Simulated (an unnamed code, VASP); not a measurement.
**One calculation of B5P, two programs**

INCAR

```
  PREC = Accurate
  ENCUT = 500
  EDIFF = 1E-7
  ISMEAR = 0
  SIGMA = 0.2
  LREAL = F
  LASPH = T
  NELM = 120
  ALGO = Normal
  ISIF = 3
  LWAVE = F
  LCHARG = F
  GGA = PE
  IBRION = 2
  NSW = 36
  EDIFFG = -0.08
  GGA_COMPAT = F
  NELMIN = 4
```

KPOINTS

```
regular mesh
0
Gamma
  5 5 4
```

POSCAR

```
B5P
1.0
    4.0706294700      0.0000000000      0.0000000000
   -2.0353147400      3.5252685300      0.0000000000
    0.0000000000      0.0000000000      4.2514941100
B P
5 1
Direct
    0.6666666700      0.3333333300      0.7451463800
    0.6666666700      0.3333333300      0.2548536200
    0.0000000000      0.0000000000      0.2111353400
    0.0000000000      0.0000000000      0.7888646600
    0.3333333300      0.6666666700      0.5000000000
    0.3333333300      0.6666666700      0.0000000000
```

Input for the unnamed code:

```yaml
crystal:
  lattice:
    - [4.07062947, 0.0, 0.0]
    - [-2.03531474, 3.52526853, 0.0]
    - [0.0, 0.0, 4.25149411]
  atoms:
    - { symbol: B, position: [0.66666667, 0.33333333, 0.74514638] }
    - { symbol: B, position: [0.66666667, 0.33333333, 0.25485362] }
    - { symbol: B, position: [0.0, 0.0, 0.21113534] }
    - { symbol: B, position: [0.0, 0.0, 0.78886466] }
    - { symbol: B, position: [0.33333333, 0.66666667, 0.5] }
    - { symbol: P, position: [0.33333333, 0.66666667, 0.0] }
basis:
  ecutwfc: 420
kpoints:
  mp_grid: { grid: [5, 5, 4] }
hamiltonian:
  xc: pbe
scf:
  occupations: { method: gaussian, width: 0.2 }
  lower_state_search: "off"
output:
  forces: true
  stress: true
  eigenvalues: true
relax:
  adjacent_minimum: "off"
  f_tol: 0.08
  max_steps: 16
  cell: { stress_tol: 0.8 }
```

Alike in both runs: task relaxation of cell and atoms; functional PBE; k mesh 5 × 5 × 4; occupations gaussian, width 0.2 eV; no spin polarisation.

```csv
,VASP,unnamed code
version,VASP 6.6.1,unnamed code
potentials or method,"VASP PAW PBE potentials, release 64 (B, P), cutoff 500 eV","scalar-relativistic, plane waves, PAW"
valence electrons in the cell,20,20
```

VASP gave:

```
gap on the k mesh at the Fermi level, each at its own relaxed structure (eV) : none
relaxed volume (Å³/atom)                                                     : 7.42
relaxed cell length with the largest relative difference (Å)                 : 3.857
```

**Question.** Which values does the unnamed code return?

**Answer.** gap on the k mesh at the Fermi level, each at its own relaxed structure (eV): none; relaxed volume (Å³/atom): 7.43; relaxed cell length with the largest relative difference (Å): 3.867.

A gap of «none» marks a metal or a gap that the smearing closes.

The k mesh is coarse, so the values compare programs but aren't converged. Noted on VASP's run: the volume moved by over 15 %; too few bands were computed for a metal, which may touch its energy and stress.

Run times:

- unnamed code: 31 s of wall time on 1 thread of an Intel Xeon at 2.5 GHz (Skylake/Cascade Lake), started by `dft run input.yaml --threads 1 --pin off --max-ram 2560MiB --backend cpu --events-out ev --progress --plain --runs-dir out`.

Each run was timed once on a shared host, so it is rough. The unnamed code's time covers its whole relaxation, of 10 steps. The unnamed code was a development build.

A closer look at the VASP input:

There is a warning in the output of the VASP run above:

```
Your highest band is occupied at some k-points! Unless you are
performing a calculation for an insulator or semiconductor, without
unoccupied bands, you have included TOO FEW BANDS!! Please increase
the parameter NBANDS in file INCAR to ensure that the highest band
is unoccupied at all k-points. It is always recommended to include
a few unoccupied bands to accelerate the convergence of
molecular-dynamics runs (even for insulators or semiconductors),
since the presence of unoccupied bands improves wavefunction
prediction and helps to suppress 'band-crossings'.
```

With 14 bands the highest one wasn't always empty. A run without an empty band can't tell whether further states should be occupied, and if they should, its results are off.

So the calculation was run again with this line in the INCAR, all else as before:

```
NBANDS = 20
```

The warning no longer appears.

|  | first run | second run |
| --- | --- | --- |
| relaxed volume per atom (Å³) | 7.42 | 7.45 |
| relaxed length of the third cell vector (Å) | 3.857 | 3.863 |

Here the values hardly move, which could only be known by checking.

Both runs used VASP 6.6.1, the later one in a build with local bug fixes.
